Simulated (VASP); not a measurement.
## Os: relaxation of cell and atoms with LDA

Os:

```xyz
4
Lattice="2.7047 0.0000 0.0000 -1.3524 2.3424 0.0000 0.0000 0.0000 8.8337" Properties=species:S:1:pos:R:3 pbc="T T T"
Os    0.0000    0.0000    0.0000
Os    0.0000    0.0000    4.4168
Os    0.0000    1.5616    2.2084
Os    1.3524    0.7808    6.6253
```

```
Program                : VASP 6.6.1
Task                   : relaxation of cell and atoms
Functional             : LDA
Potentials or basis    : VASP PAW LDA potentials, release 64 (Os)
Cutoff                 : 600 eV
k mesh                 : 13 × 13 × 4
Occupations            : fermi-dirac, width 0.1 eV
Spin                   : no spin polarisation
Dipole correction      : no
Further INCAR settings : ALGO = Normal; EDIFF = 1e-06; IBRION = 2; EDIFFG = -0.01; NSW = 80; ISIF = 3
```

The relaxed volume is 13.79 Å³/atom, the relaxed cell is a = 2.707 Å, b = 2.707 Å, c = 8.691 Å, α = 90.00°, β = 90.00°, γ = 120.00° and the space group after relaxing (to 0.1 Å) is P6_3/mmc (No. 194). The energy gained by relaxing is 9.1 meV/atom. The ionic steps are 6 and the pressure after relaxing is 0.0 GPa.

Step by step:
```csv
step,energy change (eV),largest force (eV/Å),pressure (GPa),volume (Å³)
1,0.0000,0.0000,-6.26,55.97
2,0.3914,0.0000,35.74,51.62
3,-0.0314,0.0000,1.21,55.01
4,-0.0315,0.0000,1.58,54.97
5,-0.0238,0.0000,-2.33,55.48
6,-0.0363,0.0000,-0.02,55.17
```

Final structure:
```
Os
1.0
     2.70725    0.00000    0.00000
    -1.35363    2.34455    0.00000
     0.00000    0.00000    8.69125
Os
4
Cartesian
  0.0000 0.0000 0.0000
  0.0000 0.0000 4.3456
  0.0000 1.5630 2.1728
  1.3536 0.7815 6.5184
```

Levels at points of the mesh, in eV from the Fermi level:
| k point | band 14 | band 15 | band 16 | band 17 | band 18 | band 19 |
| --- | --- | --- | --- | --- | --- | --- |
| (0.00, 0.00, 0.00) | -2.55 | -2.55 | -0.87 | -0.87 | -0.02 | 0.01 |
| (0.00, 0.00, 0.50) | -2.92 | -1.94 | -1.94 | -0.34 | -0.34 | -0.34 |

Wall time 11 min on 1 thread of Oxide Virtual Turin-like Processor, on a shared host, peak memory 0.18 GiB.

Caveat: the highest band isn't always empty, so the run may have too few bands; spin-orbit coupling is left out, which moves the levels of the heavy elements.

Follow-up:

There is a warning in the output of the VASP run above:

```
Your highest band is occupied at some k-points! Unless you are
performing a calculation for an insulator or semiconductor, without
unoccupied bands, you have included TOO FEW BANDS!! Please increase
the parameter NBANDS in file INCAR to ensure that the highest band
is unoccupied at all k-points. It is always recommended to include
a few unoccupied bands to accelerate the convergence of
molecular-dynamics runs (even for insulators or semiconductors),
since the presence of unoccupied bands improves wavefunction
prediction and helps to suppress 'band-crossings'.
```

With 20 bands the highest one wasn't always empty. A run without an empty band can't tell whether further states should be occupied, and if they should, its results are off.

So the calculation was run again with this line in the INCAR, all else as before:

```
NBANDS = 28
```

The warning no longer appears.

|  | first run | second run |
| --- | --- | --- |
| relaxed volume per atom (Å³) | 13.79 | 13.79 |
| relaxed length of the first cell vector (Å) | 2.707 | 2.707 |
| relaxed length of the third cell vector (Å) | 8.691 | 8.691 |

Here the values hardly move, which could only be known by checking.

Both runs used VASP 6.6.1, the later one in a build with local bug fixes. The second took 223 s on one core of an Intel Xeon 6975P-C, on a shared host.

Launch command:

```sh
cat potpaw_LDA.64/Os/POTCAR > POTCAR
mpirun -np 1 vasp_std > vasp.out
```
